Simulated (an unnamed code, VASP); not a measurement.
**HfS2: VASP beside the unnamed code**

Wanted: the spread between two codes on one cell, functional and k mesh. The cell is taken from a series of runs on this material, whose earlier steps may have relaxed, scaled, displaced or heated it; both programs get it as it stands.

Program: the unnamed code. Level of theory: plane waves, with VASP 6.6.1 beside it; dielectric response at PBE and single point at PBE. Results are calculated unless marked as measured.

## (1) The structure

The structure is trigonal, space group P-3m1 (No. 164). Conventional cell: a = 3.647 Å, b = 3.647 Å, c = 6.614 Å, α = 90.00°, β = 90.00°, γ = 120.00°. Hf has 6 S at 2.55 Å nearest. S has 3 Hf at 2.55 Å nearest. Farther neighbours and most contacts between anions are not listed.

## (2) VASP: dielectric response, PBE

The response to a field tests empty states and converges slowly with the mesh.

Lines of VASP's logs that name or quote its potential files are left out.

INCAR reads:

```
SYSTEM = HfS2
PREC = Accurate
ENCUT = 400
EDIFF = 1E-08
NELM = 100
ISMEAR = 0
SIGMA = 0.01
LREAL = .FALSE.
ALGO = Normal
GGA = PE
NBANDS = 17
LASPH = .TRUE.
LORBIT = 11
LWAVE = .FALSE.
LCHARG = .FALSE.
KPAR = 2
ISIF = 2
LEPSILON = .TRUE.
```

POSCAR reads:

```
HfS2
1.0
    3.6470469358      0.0000000000      0.0000000000
   -1.8235234679      3.1584352952      0.0000000000
    0.0000000000      0.0000000000      6.6137491155
Hf S
1 2
Direct
    0.0000000000      0.0000000000      0.0000000000
    0.6666666700      0.3333333300      0.7819322639
    0.3333333300      0.6666666700      0.2180677361
```

KPOINTS reads:

```
Automatic mesh
0
Gamma
7 7 4
0 0 0
```

PAW data sets: Hf_pv and S (PBE family, release 64).

Started as:

```bash
> mpirun -np 2 vasp_std
```

Numbers of over 12 decimals in the logs are rounded to 6 here.

Output:

```text
[banner, memory and clock lines left out]
running    2 mpi-ranks, on    1 nodes
 distrk:  each k-point on    1 cores,    2 groups
 distr:  one band on    1 cores,    1 groups

 POSCAR found type information on POSCAR HfS
 POSCAR found :  2 types and       3 ions
 LDA part: xc-table for (Slater+PW92), standard interpolation
 POSCAR, INCAR and KPOINTS ok, starting setup
 FFT: planning ... GRIDC
 FFT: planning ... GRID_SOFT
 FFT: planning ... GRID
 WAVECAR not read
 entering main loop
       N       E                     dE             d eps       ncg     rms          rms(c)
DAV:   1     0.864504255651E+02    0.86450E+02   -0.95459E+03   968   0.921E+02
DAV:   2    -0.193870208162E+02   -0.10584E+03   -0.10320E+03  1244   0.218E+02
DAV:   3    -0.247294523590E+02   -0.53424E+01   -0.53273E+01  1297   0.449E+01
DAV:   4    -0.248017226386E+02   -0.72270E-01   -0.72220E-01  1325   0.602E+00
DAV:   5    -0.248034344271E+02   -0.17118E-02   -0.17115E-02  1375   0.857E-01    0.483E+01
DAV:   6    -0.230267274457E+02    0.17767E+01   -0.48723E+00  1094   0.107E+01    0.363E+01
DAV:   7    -0.229965085535E+02    0.30219E-01   -0.17935E+00  1260   0.767E+00    0.340E+00
DAV:   8    -0.229288188389E+02    0.67690E-01   -0.32430E-01  1143   0.318E+00    0.184E+00
DAV:   9    -0.229262858037E+02    0.25330E-02   -0.27223E-02  1270   0.102E+00    0.788E-01
DAV:  10    -0.229264060090E+02   -0.12021E-03   -0.32748E-03  1269   0.299E-01    0.361E-01
DAV:  11    -0.229264907160E+02   -0.84707E-04   -0.15854E-04  1192   0.867E-02    0.129E-01
DAV:  12    -0.229265011017E+02   -0.10386E-04   -0.30640E-05  1252   0.315E-02    0.367E-02
DAV:  13    -0.229265053923E+02   -0.42906E-05   -0.10253E-05  1091   0.178E-02    0.137E-02
DAV:  14    -0.229265059609E+02   -0.56861E-06   -0.15342E-06  1332   0.806E-03    0.526E-03
DAV:  15    -0.229265060382E+02   -0.77344E-07   -0.10986E-07  1237   0.202E-03    0.240E-03
DAV:  16    -0.229265060816E+02   -0.43383E-07   -0.54452E-08  1140   0.131E-03    0.183E-03
DAV:  17    -0.229265060630E+02    0.18652E-07   -0.35543E-09  1000   0.322E-04    0.889E-04
DAV:  18    -0.229265060599E+02    0.30745E-08   -0.13501E-09   604   0.220E-04
   1 F= -.22926506E+02 E0= -.22926506E+02  d E =-.168203E-62
 Linear response reoptimize wavefunctions to high precision
DAV:   1    -0.229265060701E+02   -0.10203E-07   -0.30082E-10   798   0.115E-04
DAV:   2    -0.229265060701E+02   -0.28194E-10   -0.28660E-11   633   0.366E-05
 Linear response G [H, r] |phi>, progress :
  Direction:   1
       N       E                     dE             d eps       ncg     rms
RMM:   1    -0.770099548908E+02   -0.77010E+02    0.12042E+03  1201   0.218E+02
RMM:   2    -0.880764218856E+02   -0.11066E+02   -0.63047E+01  1900   0.372E+01
RMM:   3    -0.883290385496E+02   -0.25262E+00   -0.46447E+00  1973   0.102E+01
RMM:   4    -0.883114490998E+02    0.17589E-01   -0.32337E-01  2049   0.279E+00
RMM:   5    -0.883114483865E+02    0.71331E-06   -0.44226E-02  2182   0.795E-01
RMM:   6    -0.883114605103E+02   -0.12124E-04   -0.38275E-03  2110   0.214E-01
RMM:   7    -0.883114991836E+02   -0.38673E-04   -0.41688E-04  2164   0.651E-02
RMM:   8    -0.883114976955E+02    0.14881E-05   -0.18218E-04  2173   0.216E-02
RMM:   9    -0.883114919817E+02    0.57138E-05    0.13296E-03  2203   0.101E-02
RMM:  10    -0.883114927745E+02   -0.79284E-06    0.12748E-03  2065   0.678E-03
RMM:  11    -0.883114891864E+02    0.35881E-05    0.16105E-03  2012   0.584E-03
RMM:  12    -0.883114897685E+02   -0.58209E-06    0.91913E-04  1968   0.561E-03
RMM:  13    -0.883114912772E+02   -0.15087E-05    0.16472E-03  1904   0.553E-03
RMM:  14    -0.883114890389E+02    0.22383E-05    0.12060E-03  1829   0.550E-03
 Linear response G [H, r] |phi>, progress :
  Direction:   2
       N       E                     dE             d eps       ncg     rms
RMM:   1    -0.759323115459E+02   -0.75932E+02    0.12104E+03  1191   0.218E+02
RMM:   2    -0.905685642806E+02   -0.14636E+02   -0.64159E+01  1904   0.373E+01
RMM:   3    -0.907859288819E+02   -0.21736E+00   -0.42171E+00  1979   0.957E+00
RMM:   4    -0.907719737633E+02    0.13955E-01   -0.28975E-01  2033   0.259E+00
RMM:   5    -0.907724635706E+02   -0.48981E-03   -0.41649E-02  2180   0.764E-01
RMM:   6    -0.907725683513E+02   -0.10478E-03   -0.37584E-03  2098   0.206E-01
RMM:   7    -0.907725944437E+02   -0.26092E-04   -0.45169E-04  2160   0.617E-02
RMM:   8    -0.907725938161E+02    0.62758E-06   -0.16333E-04  2149   0.202E-02
RMM:   9    -0.907725932843E+02    0.53174E-06   -0.61809E-04  2161   0.955E-03
RMM:  10    -0.907725867065E+02    0.65779E-05    0.16451E-04  2085   0.637E-03
RMM:  11    -0.907725940387E+02   -0.73322E-05   -0.65562E-06  2049   0.553E-03
RMM:  12    -0.907725939002E+02    0.13848E-06    0.10197E-04  1970   0.528E-03
RMM:  13    -0.907725938612E+02    0.38952E-07   -0.10889E-04  1879   0.520E-03
RMM:  14    -0.907725940144E+02   -0.15323E-06    0.21023E-04  1832   0.518E-03
[...]
RMM:   2    -0.888405256407E+02   -0.14686E+02   -0.54902E+01  1902   0.359E+01
RMM:   3    -0.890460418305E+02   -0.20552E+00   -0.42261E+00  1974   0.966E+00
RMM:   4    -0.890355372454E+02    0.10505E-01   -0.25733E-01  2035   0.244E+00
RMM:   5    -0.890365338168E+02   -0.99657E-03   -0.38757E-02  2155   0.726E-01
[...]
Linear response to external field (no local field effect), progress :
  Direction:   3
       N       E                     dE             d eps       ncg     rms          rms(c)
RMM:   1    -0.102366651180E+01   -0.10237E+01   -0.46456E+00  2075   0.530E+00
RMM:   2    -0.109018963231E+01   -0.66523E-01   -0.25299E-02  1673   0.894E-01
RMM:   3    -0.109070842453E+01   -0.51879E-03   -0.12673E-03  1667   0.142E-01
RMM:   4    -0.109073520661E+01   -0.26782E-04   -0.75044E-05  1809   0.333E-02
RMM:   5    -0.109073696076E+01   -0.17541E-05   -0.72915E-06  1818   0.807E-03
RMM:   6    -0.109073712134E+01   -0.16058E-06   -0.95968E-07  1870   0.225E-03
RMM:   7    -0.109073713225E+01   -0.10913E-07   -0.27263E-07  1710   0.875E-04
RMM:   8    -0.109073713049E+01    0.17663E-08   -0.12921E-07  1515   0.521E-04
RMM:   9    -0.109073713195E+01   -0.14647E-08   -0.15695E-06  1387   0.436E-04
RMM:  10    -0.109073712879E+01    0.31648E-08   -0.78329E-07  1278   0.417E-04
RMM:  11    -0.109073712974E+01   -0.94956E-09   -0.89984E-07  1215   0.412E-04
RMM:  12    -0.109073712980E+01   -0.67954E-10   -0.10264E-06  1129   0.412E-04
 change of polarisation eV/A/(eV/A) component  3 :     0.213    -0.112     2.181
 dielectric tensor                  component  3 :     0.505    -0.265     6.182
 Linear response to external field, progress :
  Direction:   1
       N       E                     dE             d eps       ncg     rms          rms(c)
RMM:   1    -0.185535606017E+01   -0.18554E+01   -0.11221E+01  4583   0.576E+00
RMM:   2    -0.197868012406E+01   -0.12332E+00   -0.61852E-02  3542   0.999E-01    0.282E+00
RMM:   3    -0.187935702845E+01    0.99323E-01   -0.20120E-01  3622   0.181E+00    0.166E+00
RMM:   4    -0.192976062765E+01   -0.50404E-01   -0.14441E-01  3780   0.162E+00    0.593E-01
RMM:   5    -0.195824861202E+01   -0.28488E-01   -0.51311E-03  3682   0.431E-01    0.961E-02
RMM:   6    -0.196435187480E+01   -0.61033E-02   -0.39972E-04  3697   0.112E-01    0.565E-02
RMM:   7    -0.196828759393E+01   -0.39357E-02   -0.64128E-05  3581   0.460E-02    0.154E-02
RMM:   8    -0.196858472573E+01   -0.29713E-03   -0.42924E-05  3663   0.241E-02    0.756E-03
RMM:   9    -0.196856648625E+01    0.18239E-04   -0.36343E-05  3635   0.124E-02    0.173E-03
RMM:  10    -0.196858149684E+01   -0.15011E-04   -0.14519E-05  3888   0.325E-03    0.709E-04
RMM:  11    -0.196858328948E+01   -0.17926E-05   -0.43995E-06  4087   0.104E-03    0.429E-04
RMM:  12    -0.196857906280E+01    0.42267E-05   -0.27356E-07  3882   0.559E-04    0.173E-04
RMM:  13    -0.196857209792E+01    0.69649E-05    0.14047E-06  3649   0.493E-04    0.215E-05
RMM:  14    -0.196857221953E+01   -0.12161E-06    0.11359E-06  2885   0.417E-04    0.784E-06
 change of polarisation eV/A/(eV/A) component  1 :     3.699    -0.851     0.151
 dielectric tensor                  component  1 :     9.787    -2.021     0.359
 Linear response to external field, progress :
  Direction:   2
       N       E                     dE             d eps       ncg     rms          rms(c)
RMM:   1    -0.185903005691E+01   -0.18590E+01   -0.11258E+01  4564   0.573E+00
RMM:   2    -0.197861451200E+01   -0.11958E+00   -0.63728E-02  3551   0.101E+00    0.282E+00
RMM:   3    -0.187947663614E+01    0.99138E-01   -0.20294E-01  3592   0.181E+00    0.165E+00
RMM:   4    -0.192968161457E+01   -0.50205E-01   -0.14424E-01  3816   0.162E+00    0.595E-01
RMM:   5    -0.195810934656E+01   -0.28428E-01   -0.51113E-03  3677   0.427E-01    0.959E-02
RMM:   6    -0.196433342144E+01   -0.62241E-02   -0.34983E-04  3758   0.111E-01    0.560E-02
RMM:   7    -0.196827481745E+01   -0.39414E-02   -0.34145E-05  3603   0.454E-02    0.156E-02
RMM:   8    -0.196855406829E+01   -0.27925E-03   -0.20755E-05  3665   0.247E-02    0.729E-03
RMM:   9    -0.196857540311E+01   -0.21335E-04    0.11992E-05  3751   0.111E-02    0.107E-03
RMM:  10    -0.196856997367E+01    0.54294E-05    0.19823E-06  4057   0.311E-03    0.105E-03
RMM:  11    -0.196858046154E+01   -0.10488E-04    0.13132E-07  3969   0.114E-03    0.382E-04
RMM:  12    -0.196857436874E+01    0.60928E-05   -0.39268E-07  3873   0.574E-04    0.328E-04
RMM:  13    -0.196857265572E+01    0.17130E-05    0.20542E-07  3722   0.462E-04    0.595E-05
RMM:  14    -0.196857102570E+01    0.16300E-05    0.31521E-07  3664   0.442E-04    0.425E-05
RMM:  15    -0.196857104852E+01   -0.22819E-07    0.48236E-07  2509   0.402E-04    0.235E-05
RMM:  16    -0.196857102564E+01    0.22880E-07    0.27454E-07  2389   0.399E-04    0.799E-06
 change of polarisation eV/A/(eV/A) component  2 :    -0.853     3.699     0.000
 dielectric tensor                  component  2 :    -2.025     9.787     0.000
 Linear response to external field, progress :
  Direction:   3
       N       E                     dE             d eps       ncg     rms          rms(c)
RMM:   1    -0.102366651180E+01   -0.10237E+01   -0.46456E+00  2075   0.530E+00
RMM:   2    -0.109018921057E+01   -0.66523E-01   -0.25298E-02  1671   0.894E-01    0.341E+00
RMM:   3    -0.589768157643E+00    0.50042E+00   -0.86874E-01  1580   0.309E+00    0.911E-01
RMM:   4    -0.568171831392E+00    0.21596E-01   -0.80109E-02  1767   0.106E+00    0.620E-01
RMM:   5    -0.578318447388E+00   -0.10147E-01   -0.17155E-02  1630   0.611E-01    0.256E-01
RMM:   6    -0.583538688529E+00   -0.52202E-02   -0.15068E-03  1797   0.171E-01    0.209E-01
RMM:   7    -0.589426452804E+00   -0.58878E-02   -0.62384E-04  1611   0.152E-01    0.513E-02
RMM:   8    -0.590321009683E+00   -0.89456E-03   -0.56501E-05  1747   0.429E-02    0.206E-02
RMM:   9    -0.590613691599E+00   -0.29268E-03   -0.42862E-06  1702   0.233E-02    0.613E-03
RMM:  10    -0.590728798954E+00   -0.11511E-03    0.10754E-06  1809   0.730E-03    0.482E-03
RMM:  11    -0.590753635178E+00   -0.24836E-04    0.19969E-06  1683   0.248E-03    0.171E-03
RMM:  12    -0.590748136150E+00    0.54990E-05   -0.94783E-06  1790   0.124E-03    0.685E-04
RMM:  13    -0.590739599892E+00    0.85363E-05   -0.13547E-05  1830   0.570E-04    0.142E-04
RMM:  14    -0.590738785490E+00    0.81440E-06   -0.16990E-05  1735   0.310E-04    0.722E-05
RMM:  15    -0.590737741319E+00    0.10442E-05    0.34078E-06  1217   0.219E-04    0.314E-05
RMM:  16    -0.590737723082E+00    0.18237E-07   -0.13892E-06  1051   0.213E-04    0.718E-06
 change of polarisation eV/A/(eV/A) component  3 :     0.057    -0.090     1.067
 dielectric tensor                  component  3 :     0.134    -0.214     3.535
 Born effective charges drift removed
```

From OUTCAR (step 2):

```text
ion  position               nearest neighbor table
   1  0.000  0.000  0.000-   2 2.55   3 2.55   2 2.55   3 2.55   2 2.55   3 2.55
   2  0.667  0.333  0.782-   1 2.55   1 2.55   1 2.55
   3  0.333  0.667  0.218-   1 2.55   1 2.55   1 2.55

  LATTYP: Found a hexagonal cell.
 ALAT       =     3.6470469358
 C/A-ratio  =     1.8134532491

 Subroutine GETGRP returns: Found 12 space group operations
 (whereof 12 operations were pure point group operations)

The static configuration has the point symmetry D_3d.

 Found     28 irreducible k-points:

   k-points           NKPTS =     28   k-points in BZ     NKDIM =     28   number of bands    NBANDS=     17

   dimension x,y,z NGX =    24 NGY =   24 NGZ =   48
   dimension x,y,z NGXF=    48 NGYF=   48 NGZF=   96

   ENCUT  =  400.0 eV  29.40 Ry    5.42 a.u.   5.95  5.95 10.79*2*pi/ulx,y,z

   NELECT =      22.0000    total number of electrons

 k-points in reciprocal lattice and weights: Automatic mesh
   0.00000000  0.00000000  0.00000000       0.005
   0.14285714  0.00000000  0.00000000       0.031
   0.28571429  0.00000000  0.00000000       0.031
   0.42857143  0.00000000  0.00000000       0.031
   0.14285714  0.14285714  0.00000000       0.031
   0.28571429  0.14285714  0.00000000       0.061
   0.42857143  0.14285714  0.00000000       0.031
   0.28571429  0.28571429  0.00000000       0.031
   0.00000000  0.00000000  0.25000000       0.010
[...]
0.42857143  0.14285714  0.50000000       0.031
   0.28571429  0.28571429  0.50000000       0.031

 average (electrostatic) potential at core
       1 -40.4720       2 -88.3165       3 -88.3165

  Total       -0.0246201     -0.0246201      0.0360319      0.0000000      0.0000000     -0.0000000
  in kB       -0.5177732     -0.5177732      0.7577694      0.0000000      0.0000000     -0.0000000
  external PRESSURE =      -0.0925923 kB  Pullay stress =       0.0000000 kB

  energy-cutoff  :      400.00
  volume of cell :       76.18
      direct lattice vectors                 reciprocal lattice vectors
     3.647046936  0.000000000  0.000000000     0.274194442  0.158306235  0.000000000
    -1.823523468  3.158435295  0.000000000     0.000000000  0.316612470  0.000000000
     0.000000000  0.000000000  6.613749116     0.000000000  0.000000000  0.151200171

 POSITION                                       TOTAL-FORCE (eV/Angst)
 -----------------------------------------------------------------------------------
      0.00000      0.00000      0.00000         0.000000      0.000000      0.000000
      1.82352      1.05281      5.17150         0.000000      0.000000     -0.002688
     -0.00000      2.10562      1.44225        -0.000000     -0.000000      0.002688
 -----------------------------------------------------------------------------------
    total drift:                                0.000000      0.000000     -0.000000

 MACROSCOPIC STATIC DIELECTRIC TENSOR (including local field effects in DFT)
 ------------------------------------------------------
           9.786733     0.000000     0.000000
          -0.000000     9.786733    -0.000000
          -0.000000    -0.000000     3.535145
 ------------------------------------------------------

 PIEZOELECTRIC TENSOR (including local field effects)  for field in x, y, z        (C/m^2)
          XX          YY          ZZ          XY          YZ          ZX
  --------------------------------------------------------------------------------
  x     0.00000     0.00000     0.00000     0.00000     0.00000     0.00000
  y     0.00000     0.00000     0.00000     0.00000     0.00000     0.00000
  z     0.00000     0.00000     0.00000     0.00000     0.00000     0.00000

 BORN EFFECTIVE CHARGES (including local field effects) (in |e|, cummulative output)
 ---------------------------------------------------------------------------------
 ion    1
    1     7.05399     0.00000     0.00000
    2     0.00000     7.05399    -0.00000
    3     0.00000     0.00000     1.43212
 ion    2
    1    -3.52700     0.00000     0.00000
    2     0.00000    -3.52700     0.00000
    3     0.00000     0.00000    -0.71606
 ion    3
    1    -3.52700     0.00000     0.00000
    2     0.00000    -3.52700    -0.00000
    3     0.00000     0.00000    -0.71606
```

Harder data sets than Hf_pv exist (the GW ones), and pressures, volumes and forces can shift noticeably with them.

## Rerun: too coarse a k mesh for the dielectric tensor

The dielectric tensor of VASP's dielectric run in step 2 comes from a 7×7×4 mesh. It converges far more slowly with the k mesh than the energy does, because the transitions with the least energy weigh most and often lie in a small part of the zone. VASP doesn't warn of that, so only denser meshes can show it.

The rerun has a denser mesh. Changes to INCAR:

```diff
-KPAR = 2
+KPAR = 8
```

KPOINTS:

```
Automatic mesh
0
Gamma
14 14 8
0 0 0
```

KPAR shares the k points among the ranks. Before and after:

| run | k mesh | ε∞ xx | Born charge xx of the first Hf (e) | Born charge zz of the first Hf (e) | Born charge xx of the first S (e) |
| --- | --- | --- | --- | --- | --- |
| first run | 7×7×4 | 9.787 | 7.054 | 1.432 | -3.527 |
| the same again | 7×7×4 | 9.787 | 7.054 | 1.432 | -3.527 |
| test | 11×11×6 | 9.001 | 6.742 | 1.421 | -3.371 |
| rerun | 14×14×8 | 8.915 | 6.718 | 1.422 | -3.359 |

The last two rows agree within 0.087 in ε∞ and 0.024 e, so these results are converged in this setting to about that. The first run was on 2 MPI ranks of AMD EPYC 7R43 (Zen 3), shared host. The new runs used another build of VASP 6.6.1, on 8 MPI ranks of AMD EPYC (Zen 3) in a virtual machine, shared host.

ε∞ xx goes from 9.787 to 8.915 (-8.9 %), the Born charge xx of the first Hf goes from 7.054 to 6.718 e (-4.8 %) and the Born charge xx of the first S goes from -3.527 to -3.359 e (-4.8 %). These values supersede the first ones. Other numbers and conclusions above still rest on the first settings, and may be off too.

[end of part 1 of 2]

[Lines on the potential files, build, host, timing and source positions are cut from VASP's logs without a mark.]

[Logs are printed without paths, hosts, clocks, repeated set-up lines and the standing remarks that a program may print on its own settings, such as how far it seeks lower states.]

[Hosts, paths, dates, database ids (printed as entryN), source tags and the programs' standing remarks are cut or masked in the printed files.]
